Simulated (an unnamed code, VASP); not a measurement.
# SiSe2: VASP beside the unnamed code, part 2 of 2

One calculation is typed for both programs; each brings its own data sets. How far apart do they land? The cell is taken from a series of runs on this material, whose earlier steps may have relaxed, scaled, displaced or heated it; both programs get it as it stands.

VASP 6.6.1 and the unnamed code.

So far: Starting point; VASP: zone-centre phonons, PBE.

**3. The unnamed code: zone-centre phonons, PBE**

Level of this step: the unnamed code beside VASP: Kohn-Sham DFT, plane waves, PBE (unnamed code).

The unnamed code runs on its PAW soft_1 files.

The same cell, functional, mesh and smearing now go to the unnamed code, which takes its cutoff from its data sets.

input.yaml reads:

```yaml
crystal:
  lattice:
    - [3.5733502508, 0.0, 0.0]
    - [-1.7866751254, 3.0946120938, 0.0]
    - [0.0, 0.0, 30.46]
  atoms:
    - { symbol: Si, position: [0.3333333333, 0.6666666667, 0.3282994091] }
    - { symbol: Se, position: [0.6666666667, 0.3333333333, 0.3804017466] }
    - { symbol: Se, position: [0.6666666667, 0.3333333333, 0.2761970716] }
  periodic: [true, true, false]
kpoints:
  mp_grid: { grid: [15, 15, 1] }
hamiltonian:
  xc: pbe
  pseudopotentials: { kind: paw, paw: { folder: soft_1 } }
scf:
  occupations: { method: methfessel_paxton, width: 0.2 }
output:
  eigenvalues: true
phonons:
  method: dfpt
```

On the command line:

```console
> dft run input.yaml --threads 4 --pin off --max-ram 16384MiB --backend cpu --events-out ev --progress --plain --runs-dir out
```

Numbers of over 12 decimals in the logs are rounded to 6 here.

Log:

```text
Warning: crystal.symmetry: narrowed to the stabiliser of the run's FFT grids — unitary ops 12 → 6. A phonons.method: dfpt run fills in the rows of the dynamical matrix that it does not solve by its symmetry operations, which is exact only for operations that map its FFT grids onto themselves: filled in by any other, the frequencies could depend on the order in which like atoms are typed, or, by more than the grids' own error, on where the crystal sits among the grids' points. Excluded: 6 operations. The run can therefore solve more perturbations, solve them on more k-points, or both, and cost more. [rest of the remark cut]
Engine: dft, aarch64-unknown-linux-gnu
Pseudopotentials: kind: paw
Pseudopotential: Si, paw, valence charge 4, recommended cutoff 420 eV (normal), soft_1/Si.paw
Pseudopotential: Se, paw, valence charge 16, recommended cutoff 420 eV (normal), soft_1/Se.paw
Functional definition: PBE
  parameter kappa = 0.804
  parameter beta = 0.066725
  exchange = pbe_x(kappa = kappa, mu = beta*pi^2/3)
  correlation = pbe_c(beta = beta)
Crystal: 3 atoms, lattice volume = 336.831 Å³
Basis set: ecut = 420 eV, 6455 PW (Γ), exchange–correlation on 48×48×432 points (8 copies of the dense FFT grid, shifted against one another)
Bands: 22, of which v1, the nominal top of the filled ones, is band 18 counted from 1 (17 counted from 0)
Symmetry: 12 space group operations
k-points: 64 of 225 (irreducible under 2 space group operations, time reversal used)
Non-local potential: Si, projectors of the file, l = 0: 2, l = 1: 2, l = 2: 1
Non-local potential: Se, projectors of the file, l = 0: 2, l = 1: 2, l = 2: 3, l = 3: 1
PAW form: soft (Blöchl's): semilocal exchange-correlation on the pseudo side does not see the compensation charge
PAW one-centre angular grid: Si, 110 points (default); XC on 64 Gauss nodes
PAW one-centre angular grid: Se, 590 points (default); XC on 64 Gauss nodes
Initial density: superposition of atomic densities (neutral atoms: chi_scale 0, normalization atom)
Initial wavefunctions: pseudopotential atomic-orbital guess
Functional: x = pbe(κ = 0.804, μ = 0.219515), c = pbe(β = 0.066725)
iter 1 solved again at ethr=2.10e-3 eV; its pass at ethr=3.10e-3 eV (dr2=7.55e-1 eV) is discarded
SCF iter   1: F=—  HF=-11573.836734 eV  |F-HF|=—  |Δ(HF+E_count)|=         —  Δρ=1.38e-2  dr2=7.63e-1  ethr=2.10e-3  ⟨swp⟩=1.2  Hψ=11590  notcnv=0
preconditioner: auto → LDOS  [metal: Δε(μ)=0.118 eV  Ē_g=9.040 eV  σ=0.200 eV  W_gap=0.47  n_scr=18 (ndim 8)  ℏωp=8.1 eV  f_vac=0.764  D(μ)=1.07/eV (n_scr^D=6)  β→1.0]
SCF iter   2: F=—  HF=-11573.682404 eV  |F-HF|=—  |Δ(HF+E_count)|=   1.54e-1  S|Δr|=    0.00e0  Δρ=3.97e-3  dr2=7.54e-2  ethr=2.10e-3  ⟨swp⟩=3.0  Hψ=2659  notcnv=0
SCF iter   3: F=—  HF=-11573.662156 eV  |F-HF|=—  |Δ(HF+E_count)|=   2.02e-2  S|Δr|=    0.00e0  Δρ=1.13e-3  dr2=9.12e-3  ethr=2.09e-4  ⟨swp⟩=3.9  Hψ=3953  notcnv=0
SCF iter   4: F=—  HF=-11573.658795 eV  |F-HF|=—  |Δ(HF+E_count)|=   3.36e-3  S|Δr|=    0.00e0  Δρ=2.08e-4  dr2=2.41e-4  ethr=2.53e-5  ⟨swp⟩=3.8  Hψ=3163  notcnv=0
SCF iter   5: F=—  HF=-11573.658832 eV  |F-HF|=—  |Δ(HF+E_count)|=   3.67e-5  S|Δr|=    0.00e0  Δρ=6.07e-5  dr2=1.75e-5  ethr=6.69e-7  ⟨swp⟩=2.8  Hψ=2084  notcnv=0
SCF iter   6: F=—  HF=-11573.658849 eV  |F-HF|=—  |Δ(HF+E_count)|=   1.73e-5  S|Δr|=    0.00e0  Δρ=1.72e-5  dr2=1.89e-6  ethr=4.87e-8  ⟨swp⟩=4.0  Hψ=3325  notcnv=0
SCF iter   7: F=—  HF=-11573.658882 eV  |F-HF|=—  |Δ(HF+E_count)|=   3.31e-5  S|Δr|=    0.00e0  Δρ=4.24e-6  dr2=5.44e-8  ethr=5.25e-9  ⟨swp⟩=2.8  Hψ=2914  notcnv=0
SCF iter   8: F=—  HF=-11573.658882 eV  |F-HF|=—  |Δ(HF+E_count)|=   1.76e-7  S|Δr|=    0.00e0  Δρ=8.22e-7  dr2=2.42e-9  ethr=1.51e-10  ⟨swp⟩=3.6  Hψ=3028  notcnv=0
SCF iter   9: F=—  HF=-11573.658882 eV  |F-HF|=—  |Δ(HF+E_count)|=   1.51e-8  S|Δr|=    0.00e0  Δρ=1.41e-7  dr2=7.86e-11  ethr=6.71e-12  ⟨swp⟩=3.0  Hψ=2390  notcnv=0
SCF iter  10: F=-11573.658882 eV  HF=-11573.658882 eV  |F-HF|=9.46e-11  |Δ(HF+E_count)|=  7.53e-10  S|Δr|=    0.00e0  Δρ=1.67e-8  dr2=1.38e-12  ethr=1.00e-12  ⟨swp⟩=13.8  Hψ=10353  notcnv=0
SCF 1 converged in 10 iterations: F = -11573.658882 eV  dr2 = 1.38e-12
  greatest PAW one-centre occupation: 1.000 electrons in one spin orbital (limit 2), on the Se atom at site 2 (counted from 0), in its partial waves of l = 2
DFPT response loops at Γ: preconditioner auto → none (partly filled bands, converged f_vac=0.766); β = 0.50; Broyden in place of MSR1
SCF converged after 10 iterations
Stability not checked: this state was not tested for a lower state beside it, because cold or Methfessel-Paxton smearing, or corrected tetrahedra, fill the levels in a way that the test cannot read (fill_not_monotonic; see scf.lower_state_search)
Free energy (F): -11573.658882 eV
Harris-Foulkes:  -11573.658882 eV  (|F-HF|=9.46e-11)
Internal energy: -11573.660284 eV  (E = F + TS)
E sigma→0 (E₀):  -11573.659233 eV
Entropy (-TS):   0.001401 eV (0.467 meV/atom)
Fermi energy:    -5.514965 eV
--- Per-component energies (eV) ---
  E_band       = -1239.165580
  E_kinetic    = 259.378230
  E_local      = -67160.050950  (includes V_loc(G=0)·N_el)
  E_nonlocal   = -687.653555
  E_hartree    = 33476.851090
  E_xc         = -224.836264
  E_vxc        = -226.145123  (∫ρ·V_xc dr)
  E_paw        = -4771.494353  (= ΣΔE_a)
  E_vpaw       = -378.395627  (= ΣTr[D̂ρ^β])
  E_aug_tail   = -0.000718  (compensation charges beyond the density's cutoff)
  E_ewald      = 27534.146237
  E_smearing   = 0.001401  (= −TS)
  E_closure    = -0.000000  (closes the sum)
  Σ components = -11573.658882   (vs F -11573.658882, Δ=0.00e0)
--- Band table (eV; the first three rows and the last of 64) ---
  k-point 0: bands = [... 14 lower, -6.6515, -6.6515, -5.2538, -5.2538, -4.8699, -2.3045, -2.3045, -1.8122]
  k-point 1: bands = [... 14 lower, -7.2188, -6.7612, -5.6167, -5.3169, -4.4491, -2.4101, -2.1598, -1.5178]
  k-point 2: bands = [... 14 lower, -7.4491, -7.0365, -6.3406, -5.4863, -4.0711, -2.4810, -1.8041, -1.0103]
  k-point 63: bands = [... 14 lower, -9.6723, -9.4960, -7.4714, -6.0279, -4.5362, -2.5012, -1.1326, -0.4608]
--- Phonons (Γ-DFPT): 6 representative perturbations + reference, on 64 of 225 k-points (Σ response iterations 26) ---
  ASR residual: 9.704e-6 → 0.000e0 eV/Å²; symmetrization residual: 3.875e-6 eV/Å²
  The last average, over the group as it would stand without the narrowing to the FFT grids, took up to 8.485e-7 eV/Å² of the zone centre's force constants
  ASR residual per site (eV/Å²): 9.19e-6 6.39e-6 9.70e-6
  Γ frequencies (cm⁻¹): -128.07 -128.07 0.00 0.00 0.00 165.62 165.62 227.35 345.90
  non-analytic LO–TO correction: not included (Born effective charges unavailable; polar crystals: no LO–TO splitting at Γ)
```

It took 96 s on 4 threads of Arm Neoverse V1, shared host; peak memory 1.8 GiB.

Reading the cycles: dr2 is the Hartree energy of the density residual (eV), the measure of convergence; HF is the Harris–Foulkes estimate of the energy, which meets the free energy F at convergence.

**4. Side by side**

Known differences besides the potentials themselves: the unnamed code cuts the interaction across the vacuum, VASP repeats the sheet with a dipole correction (LDIPOL); the data sets hold 36 valence electrons in the unnamed code (on its PAW soft_1 files) and 16 in VASP; the cutoff is 420 eV in the unnamed code and 500 eV in VASP. Total energies have different zeros and are not compared.

The two programs side by side:

```tsv
quantity	unnamed code	VASP	difference
frequency 3 of the sorted lists (cm⁻¹)	0.0	-108.1	+108.1
```

That frequency is where the two lists differ most. Here are all the zone-centre modes by rising frequency (cm⁻¹; imaginary ones negative). Three are rigid translations and should lie at zero:

```tsv
program	modes
unnamed code	-128.1, -128.1, 0.0, 0.0, 0.0, 165.6, 165.6, 227.3, 345.9
VASP	-128.2, -128.2, -108.1, 0.0, 0.0, 166.6, 166.6, 228.0, 333.8
```

Not compared: the zone-centre modes one by one (VASP has an acoustic mode far from zero). Where the cell holds vacuum, a pressure given here is an average over it and none of the material.

**5. Outcome**

```json
{"difference in frequency 3 of the sorted lists (zone-centre phonons, PBE)": "108 cm⁻¹"}
```

In words: The difference in frequency 3 of the sorted lists is 108 cm⁻¹ (zone-centre phonons, PBE). The data sets hold unlike numbers of valence electrons (36 in the unnamed code and 16 in VASP), so part of the differences may come from the potentials. What causes the difference of the zone-centre phonons, PBE pair stays open here. How closely two codes agree says nothing of how well the functional describes the real material.

**Correction: the dipole correction in a response run**

The run discussed here is from an earlier part, so its input isn't shown above.

The input of VASP's phonon run of SiSe2 at PBE combines linear response (IBRION = 8) with the dipole correction (LDIPOL). VASP doesn't warn of that, but in this version the combination can spoil the modes that move atoms along the normal. The modes show it: a free slab can be moved in any direction at no cost, so three of them must be zero, yet only two lie within 10 cm⁻¹ of zero.

The rerun leaves the dipole correction out. Changes to INCAR:

```diff
-LDIPOL = .TRUE.
-IDIPOL = 3
-DIPOL = 0.5 0.5 0.328
-LVHAR = .TRUE.
-KPAR = 2
+KPAR = 4
```

KPAR shares the k points among the ranks. Before and after:

| run | LDIPOL |
| --- | --- |
| first run | on |
| rerun | off |
| finite displacements | on |

The modes in cm⁻¹, with imaginary ones negative and each column sorted, so that a row need not be the same vibration throughout:

| no. | first run | rerun | finite displacements | unnamed code, unchanged |
| --- | --- | --- | --- | --- |
| 1 | -128.2 | -128.2 | -128.3 | -128.1 |
| 2 | -128.2 | -128.2 | -128.3 | -128.1 |
| 3 | -108.1 | -0.1 | 0.0 | 0.0 |
| 4 | 0.0 | 0.0 | 0.0 | 0.0 |
| 5 | 0.0 | 0.0 | 0.0 | 0.0 |
| 6 | 166.6 | 166.6 | 166.6 | 165.6 |
| 7 | 166.6 | 166.6 | 166.6 | 165.6 |
| 8 | 228.0 | 227.8 | 227.7 | 227.3 |
| 9 | 333.8 | 345.4 | 345.9 | 345.9 |

Finite displacements (IBRION = 6) are an independent check, and do work with the dipole correction. Row by row, the rerun and that check differ by at most 0.5 cm⁻¹. The first run was on 2 MPI ranks of Intel Xeon 6975P-C (Granite Rapids), shared host. The new runs used another build of VASP 6.6.1, on 4 MPI ranks of AMD EPYC (Zen 3) in a virtual machine, shared host.

Row by row, the first run and the rerun differ most at no. 3 (-108.1 against -0.1 cm⁻¹) and no. 9 (333.8 against 345.4 cm⁻¹). Row by row, the rerun and the unnamed code differ by at most 1.0 cm⁻¹. The new values replace the first ones. The other numbers above are still those of the first settings.

[Lines on the potential files, build, host, timing and source positions are cut from VASP's logs without a mark.]

[Logs are printed without paths, hosts, clocks, repeated set-up lines and the standing remarks that a program may print on its own settings, such as how far it seeks lower states.]

[Hosts, paths, dates, database ids (printed as entryN), source tags and the programs' standing remarks are cut or masked in the printed files.]

[VASP runs that did not converge can be left out without a line of their own.]
